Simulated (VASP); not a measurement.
# Si6Sn (P6/m) in VASP: a series of runs

The runs below take Si6Sn through single point, relaxation of cell and atoms, with PBE.

Everything below comes from runs of VASP 6.6.1. Logs are shortened: lines on timing, memory, paths and dates and some standing lists are left out, and cuts for length are marked.

## (1) The cell of the first run

The structure is hexagonal, space group P6/m (No. 175). Conventional cell: a = 7.326 Å, b = 7.326 Å, c = 2.582 Å, α = 90.00°, β = 90.00°, γ = 120.00°. Si (site symmetry m) has 7 Si at 2.58 to 2.90 Å and 1 Sn at 2.90 Å within 3.4 Å. Sn (site symmetry 6/m) has 2 Sn at 2.58 Å and 6 Si at 2.90 Å within 3.4 Å.

## (2) Single point, PBE

The input, INCAR:

```
PREC = Accurate ; ENCUT = 520
EDIFF = 1E-7 ; ISMEAR = 0
SIGMA = 0.2 ; LREAL = False
LASPH = True ; NELM = 80
ALGO = Normal ; ISIF = 2
LWAVE = False ; LCHARG = True
GGA = PE ; LELF = True
LVHAR = True ; NBANDS = 28
```

The input, KPOINTS:

```
regular mesh
0
Gamma
  3 3 6
```

The input, POSCAR:

```
Si6Sn
1.0
    7.3257404072      0.0000000000      0.0000000000
   -3.6628702036      6.3442772942      0.0000000000
    0.0000000000      0.0000000000      2.5818997678
Si Sn
6 1
Direct
    0.3025293473      0.4483926229      0.0000000000
    0.4483926229      0.1458632755      0.0000000000
    0.8541367245      0.3025293473      0.0000000000
    0.5516073771      0.8541367245      0.0000000000
    0.6974706527      0.5516073771      0.0000000000
    0.1458632755      0.6974706527      0.0000000000
    0.0000000000      0.0000000000      0.0000000000
```

Potentials or basis: VASP PAW PBE potentials, release 64 (Si, Sn_d).

Started as:

```sh
$ cat potpaw_PBE.64/Si/POTCAR potpaw_PBE.64/Sn_d/POTCAR > POTCAR
$ mpirun -np 1 vasp_std > vasp.out
```

OUTCAR:

```text
PREC = Accurate
   ENCUT = 520
   EDIFF = 1E-7
   ISMEAR = 0
   LREAL = False
   LASPH = True
   NELM = 80
   ISIF = 2
   GGA = PE

 ion  position               nearest neighbor table
   1  0.303  0.448  0.000-   6 2.60   4 2.60   5 2.60   3 2.90   7 2.90   2 2.90
   2  0.448  0.146  0.000-   3 2.60   5 2.60   4 2.60   6 2.90   7 2.90   1 2.90
   3  0.854  0.303  0.000-   2 2.60   5 2.60   6 2.60   1 2.90   7 2.90   4 2.90
   4  0.552  0.854  0.000-   6 2.60   1 2.60   2 2.60   3 2.90   7 2.90   5 2.90
   5  0.697  0.552  0.000-   3 2.60   2 2.60   1 2.60   6 2.90   7 2.90   4 2.90
   6  0.146  0.697  0.000-   4 2.60   1 2.60   3 2.60   5 2.90   7 2.90   2 2.90
   7  0.000  0.000  0.000-   3 2.90   6 2.90   5 2.90   1 2.90   2 2.90   4 2.90

  LATTYP: Found a hexagonal cell.
 ALAT       =     7.3257404072
 C/A-ratio  =     0.3524421593

  Lattice vectors:

 A1 = (   7.3257404072,   0.0000000000,   0.0000000000)
 A2 = (  -3.6628702036,   6.3442772942,   0.0000000000)
 A3 = (   0.0000000000,   0.0000000000,   2.5818997678)

Analysis of symmetry for initial positions (statically):
=====================================================================
 Subroutine PRICEL returns:
 Original cell was already a primitive cell.

 Routine SETGRP: Setting up the symmetry group for a
 hexagonal supercell.

 Subroutine GETGRP returns: Found 12 space group operations
 (whereof 12 operations were pure point group operations)
 out of a pool of 24 trial point group operations.

The static configuration has the point symmetry C_6h.

Analysis of symmetry for dynamics (positions and initial velocities):
=====================================================================
 Subroutine PRICEL returns:
 Original cell was already a primitive cell.

 Routine SETGRP: Setting up the symmetry group for a
 hexagonal supercell.

 Subroutine GETGRP returns: Found 12 space group operations
 (whereof 12 operations were pure point group operations)
 out of a pool of 24 trial point group operations.

The dynamic configuration has the point symmetry C_6h.

 Subroutine INISYM returns: Found 12 space group operations
 (whereof 12 operations are pure point group operations),
 and found     1 'primitive' translations

----------------------------------------------------------------------------------------

                                     Primitive cell

  volume of cell :     119.9977

  direct lattice vectors                    reciprocal lattice vectors
     7.325740407  0.000000000  0.000000000     0.136504973  0.078811183  0.000000000
    -3.662870204  6.344277294  0.000000000     0.000000000  0.157622366  0.000000000
     0.000000000  0.000000000  2.581899768     0.000000000  0.000000000  0.387311705

  length of vectors
     7.325740407  7.325740407  2.581899768     0.157622366  0.157622366  0.387311705

  position of ions in fractional coordinates (direct lattice)
     0.302529347  0.448392623  0.000000000
     0.448392623  0.145863275  0.000000000
     0.854136725  0.302529347  0.000000000
     0.551607377  0.854136725  0.000000000
     0.697470653  0.551607377  0.000000000
     0.145863275  0.697470653  0.000000000
     0.000000000  0.000000000  0.000000000

  ion indices of the primitive-cell ions
   primitive index   ion index
                 1           1
                 2           2
                 3           3
                 4           4
                 5           5
                 6           6
                 7           7

----------------------------------------------------------------------------------------

 KPOINTS: regular mesh

Automatic generation of k-mesh.
 Grid dimensions read from file:
 generate k-points for:    3    3    6

 Generating k-lattice:

  Cartesian coordinates                     Fractional coordinates (reciprocal lattice)
     0.045501658  0.026270394  0.000000000     0.333333333  0.000000000  0.000000000
     0.000000000  0.052540789  0.000000000     0.000000000  0.333333333  0.000000000
     0.000000000  0.000000000  0.064551951     0.000000000  0.000000000  0.166666667

  Length of vectors
     0.052540789  0.052540789  0.064551951

  Shift w.r.t. Gamma in fractional coordinates (k-lattice)
     0.000000000  0.000000000  0.000000000

 Subroutine IBZKPT returns following result:
 ===========================================

 Found     12 irreducible k-points:

 Following reciprocal coordinates:
            Coordinates               Weight
  0.000000  0.000000  0.000000      1.000000
  0.333333  0.000000  0.000000      6.000000
  0.333333  0.333333  0.000000      2.000000
  0.000000  0.000000  0.166667      2.000000
  0.333333  0.000000  0.166667     12.000000
  0.333333  0.333333  0.166667      4.000000
  0.000000  0.000000  0.333333      2.000000
  0.333333  0.000000  0.333333     12.000000
  0.333333  0.333333  0.333333      4.000000
  0.000000  0.000000  0.500000      1.000000
  0.333333  0.000000  0.500000      6.000000
  0.333333  0.333333  0.500000      2.000000
   k-points           NKPTS =     12   k-points in BZ     NKDIM =     12   number of bands    NBANDS=     28
   number of dos      NEDOS =    301   number of ions     NIONS =      7
   total plane-waves  NPLWV =  58320
   dimension x,y,z NGX =    54 NGY =   54 NGZ =   20
   dimension x,y,z NGXF=   108 NGYF=  108 NGZF=   40
   ions per type =               6   1
   NGX,Y,Z   is equivalent  to a cutoff of  12.25, 12.25, 12.88 a.u.
   NGXF,Y,Z  is equivalent  to a cutoff of  24.51, 24.51, 25.76 a.u.
 SYSTEM =  unknown system
   PREC   = accura    normal or accurate (medium, high low for compatibility)
   ISTART =      0    job   : 0-new  1-cont  2-samecut
   ICHARG =      2    charge: 1-file 2-atom 10-const
   ISPIN  =      1    spin polarized calculation?
   LNONCOLLINEAR =      F non collinear calculations
   LSORBIT =      F    spin-orbit coupling
   LASPH  =      T    aspherical Exc in radial PAW
   ENCUT  =  520.0 eV  38.22 Ry    6.18 a.u.  13.62 13.62  4.80*2*pi/ulx,y,z
   NELM   =     80;   NELMIN=  2; NELMDL= -5     # of ELM steps
   EDIFF  = 0.1E-06   stopping-criterion for ELM
   LREAL  =      F    real-space projection
   EDIFFG = 0.1E-05   stopping-criterion for IOM
   NSW    =      0    number of steps for IOM
   IBRION =     -1    ionic relax: 0-MD 1-quasi-New 2-CG
   NFREE  =      0    steps in history (QN), initial steepest desc. (CG)
   ISIF   =      2    stress and relaxation
   ISYM   =      2    0-nonsym 1-usesym 2-fastsym
   POTIM  = 0.5000    time-step for ionic-motion
   TEBEG  =    0.0;   TEEND  =   0.0 temperature during run
   PSTRESS=    0.0 pullay stress
   NELECT =      38.0000    total number of electrons
   NUPDOWN=      -1.0000    fix difference up-down
   EMIN   =  10.00;   EMAX   =-10.00  energy-range for DOS
   EFERMI =   0.00;   METHOD = LEGACY
   ISMEAR =     0;   SIGMA  =   0.20  broadening in eV -4-tet -1-fermi 0-gaus
   EFERMI_NEDOS =   21; number of points for ismear=-14 and -15
   IALGO  =     38    algorithm
   IMIX   =      4    mixing-type and parameters
     AMIX     =   0.40;   BMIX     =  1.00
     AMIX_MAG =   1.60;   BMIX_MAG =  1.00
  volume/ion in A,a.u.               =      17.14       115.68
  Fermi-wavevector in a.u.,A,eV,Ry     =   1.115865  2.108679 16.941360  1.245155
  Thomas-Fermi vector in A             =   2.252474
   LORBIT       =      0    0 simple, 1 ext, 2 COOP (PROOUT), +10 PAW based schemes
   GGA     = PE    functional components
   LHFCALC =     F    Hartree Fock is set to
   AEXX    =    0.0000 exact exchange contribution
   IVDW    =     0    specifies the selected vdW correction
   LEPSILON=     F    determine dielectric tensor
   LRPA    =     F    only Hartree local field effects (RPA)
 non-spin polarized calculation
 Gauss-broadening in eV      SIGMA  =   0.20
  energy-cutoff  :      520.00
  volume of cell :      120.00
 maximum number of plane-waves:      3279
 NGX is ok and might be reduce to    54
   NGX = 27   NGY = 27   NGZ =  9

 number of electron      37.9999994 magnetization

 Free energy of the ion-electron system (eV)
  ---------------------------------------------------
  ext. energy  EPLUGINS =         0.00000000
  ---------------------------------------------------
  free energy    TOTEN  =       -33.91399106 eV

  energy without entropy =      -33.87355236  energy(sigma->0) =      -33.89377171

 E-fermi :   8.8194     XC(G=0): -10.7556

 val. band max:        8.7303025196   @ k =   0.3333   0.3333   0.5000
 cond. band min:       8.9373462748   @ k =   0.3333   0.0000   0.1667
 fundamental gap:      0.2070437552
 Fermi energy:         8.8193572416

 k-point     1 :       0.0000    0.0000    0.0000
  band No.  band energies     occupation
      1     -13.6171      2.00000
      2     -12.8539      2.00000
      3     -12.8539      2.00000
      4     -12.5707      2.00000
      5     -12.5707      2.00000
      6      -4.4025      2.00000
[... 20 lines left out ...]
     27      17.6274      0.00000
     28      17.6277      0.00000

 k-point     2 :       0.3333    0.0000    0.0000
  band No.  band energies     occupation
      1     -13.6171      2.00000
      2     -12.8539      2.00000
      3     -12.8537      2.00000
      4     -12.5707      2.00000
      5     -12.5707      2.00000
      6      -4.0080      2.00000
[... 20 lines left out ...]
     27      16.1251      0.00000
     28      16.2140      0.00000

 k-point     3 :       0.3333    0.3333    0.0000
  band No.  band energies     occupation
      1     -13.6171      2.00000
      2     -12.8538      2.00000
      3     -12.8538      2.00000
      4     -12.5707      2.00000
      5     -12.5707      2.00000
      6      -3.3157      2.00000
[... 20 lines left out ...]
     27      16.5832      0.00000
     28      16.5832      0.00000

 k-point     4 :       0.0000    0.0000    0.1667
  band No.  band energies     occupation
      1     -13.2990      2.00000
      2     -12.8362      2.00000
      3     -12.8362      2.00000
      4     -12.7080      2.00000
      5     -12.7080      2.00000
      6      -3.8077      2.00000
[... 20 lines left out ...]
     27      13.8707      0.00000
     28      13.8707      0.00000

 k-point     5 :       0.3333    0.0000    0.1667
  band No.  band energies     occupation
      1     -13.2989      2.00000
      2     -12.8362      2.00000
      3     -12.8361      2.00000
      4     -12.7080      2.00000
      5     -12.7080      2.00000
      6      -3.4151      2.00000
[... 20 lines left out ...]
     27      13.9476      0.00000
     28      14.3538      0.00000

 k-point     6 :       0.3333    0.3333    0.1667
  band No.  band energies     occupation
      1     -13.2989      2.00000
      2     -12.8361      2.00000
      3     -12.8361      2.00000
      4     -12.7080      2.00000
      5     -12.7080      2.00000
      6      -2.7312      2.00000
[... 20 lines left out ...]
     27      14.4998      0.00000
     28      14.7846      0.00000

 k-point     7 :       0.0000    0.0000    0.3333
  band No.  band energies     occupation
      1     -12.9718      2.00000
      2     -12.9718      2.00000
      3     -12.8008      2.00000
      4     -12.8008      2.00000
      5     -12.6463      2.00000
      6      -2.0590      2.00000
[... 20 lines left out ...]
     27      12.1574      0.00000
     28      12.7207      0.00000

 k-point     8 :       0.3333    0.0000    0.3333
  band No.  band energies     occupation
      1     -12.9719      2.00000
      2     -12.9719      2.00000
      3     -12.8008      2.00000
      4     -12.8007      2.00000
      5     -12.6463      2.00000
      6      -1.6774      2.00000
[... 20 lines left out ...]
     27      12.5549      0.00000
     28      12.7460      0.00000

 k-point     9 :       0.3333    0.3333    0.3333
  band No.  band energies     occupation
      1     -12.9719      2.00000
      2     -12.9719      2.00000
      3     -12.8008      2.00000
      4     -12.8008      2.00000
      5     -12.6462      2.00000
      6      -1.0330      2.00000
[... 20 lines left out ...]
     27      12.9084      0.00000
     28      13.9274      0.00000

 k-point    10 :       0.0000    0.0000    0.5000
  band No.  band energies     occupation
      1     -13.0989      2.00000
      2     -13.0989      2.00000
      3     -12.7830      2.00000
      4     -12.7830      2.00000
      5     -12.3124      2.00000
      6      -0.0258      2.00000
[... 20 lines left out ...]
     27      13.3327      0.00000
     28      13.3337      0.00000

 k-point    11 :       0.3333    0.0000    0.5000
  band No.  band energies     occupation
      1     -13.0989      2.00000
      2     -13.0989      2.00000
      3     -12.7830      2.00000
      4     -12.7830      2.00000
      5     -12.3123      2.00000
      6       0.3259      2.00000
[... 20 lines left out ...]
     27      12.2037      0.00000
     28      12.5437      0.00000

 k-point    12 :       0.3333    0.3333    0.5000
  band No.  band energies     occupation
      1     -13.0989      2.00000
      2     -13.0989      2.00000
      3     -12.7830      2.00000
      4     -12.7830      2.00000
      5     -12.3123      2.00000
      6       0.8965      2.00000
[... 20 lines left out ...]
     27      11.7303      0.00000
     28      13.1085      0.00000

------------------------ aborting loop because EDIFF is reached ----------------------------------------

  FORCE on cell =-STRESS in cart. coord.  units (eV):
  Direction    XX          YY          ZZ          XY          YZ          ZX
  --------------------------------------------------------------------------------------
  -------------------------------------------------------------------------------------
  Total        0.3723732      0.3723732      0.2376051      0.0000000      0.0000000      0.0000000
  in kB        4.9718263      4.9718263      3.1724392      0.0000006      0.0000000      0.0000000
  external PRESSURE =       4.3720306 kB  Pullay stress =       0.0000000 kB

 VOLUME and BASIS-vectors are now :
 -----------------------------------------------------------------------------
  energy-cutoff  :      520.00
  volume of cell :      120.00
      direct lattice vectors                 reciprocal lattice vectors
     7.325740407  0.000000000  0.000000000     0.136504973  0.078811183  0.000000000
    -3.662870204  6.344277294  0.000000000     0.000000000  0.157622366  0.000000000
     0.000000000  0.000000000  2.581899768     0.000000000  0.000000000  0.387311705

 POSITION                                       TOTAL-FORCE (eV/Angst)
 -----------------------------------------------------------------------------------
      0.57385      2.84473      0.00000         0.021995      0.000619     -0.000000
      2.75053      0.92540      0.00000         0.011533     -0.018739     -0.000000
      5.14906      1.91933      0.00000         0.010462      0.019358      0.000000
      0.91234      5.41888      0.00000        -0.011533      0.018739     -0.000000
      3.08902      3.49955      0.00000        -0.021995     -0.000619      0.000000
     -1.48619      4.42495      0.00000        -0.010462     -0.019358      0.000000
      0.00000      0.00000      0.00000        -0.000000      0.000000     -0.000000
 -----------------------------------------------------------------------------------
    total drift:                               -0.000000      0.000000     -0.000000

  FREE ENERGIE OF THE ION-ELECTRON SYSTEM (eV)
  ---------------------------------------------------
  free  energy   TOTEN  =       -33.9139910563 eV

  energy  without entropy=      -33.8735523555  energy(sigma->0) =      -33.89377171
```

Run time: 53 s. Hardware: 1 thread of Intel Xeon 6975P-C, shared host; peak memory 0.24 GiB.

What came out:

* Free energy: -33.9140 eV
* Pressure: 0.4 GPa
* Largest force: 0.022 eV/Å
* Band gap on the k mesh: zero (band 19 reaches 10.55 eV, above the bottom of band 20 at 7.21 eV)

Forces in eV/Å, atoms in the order of the input:
```
Si   0.022  0.001  0.000
Si   0.012 -0.019  0.000
Si   0.010  0.019  0.000
Si  -0.012  0.019  0.000
Si  -0.022 -0.001  0.000
Si  -0.010 -0.019  0.000
Sn   0.000  0.000  0.000
```

Caveat: the k points lie up to 0.41 Å⁻¹ apart; spin-orbit coupling is left out, which moves the levels of the heavy elements.

(Continued in part 2 of 2.)

The «fundamental gap» in VASP's log is the distance between the sampled levels on either side of the Fermi energy, which even a metal has on a finite mesh.
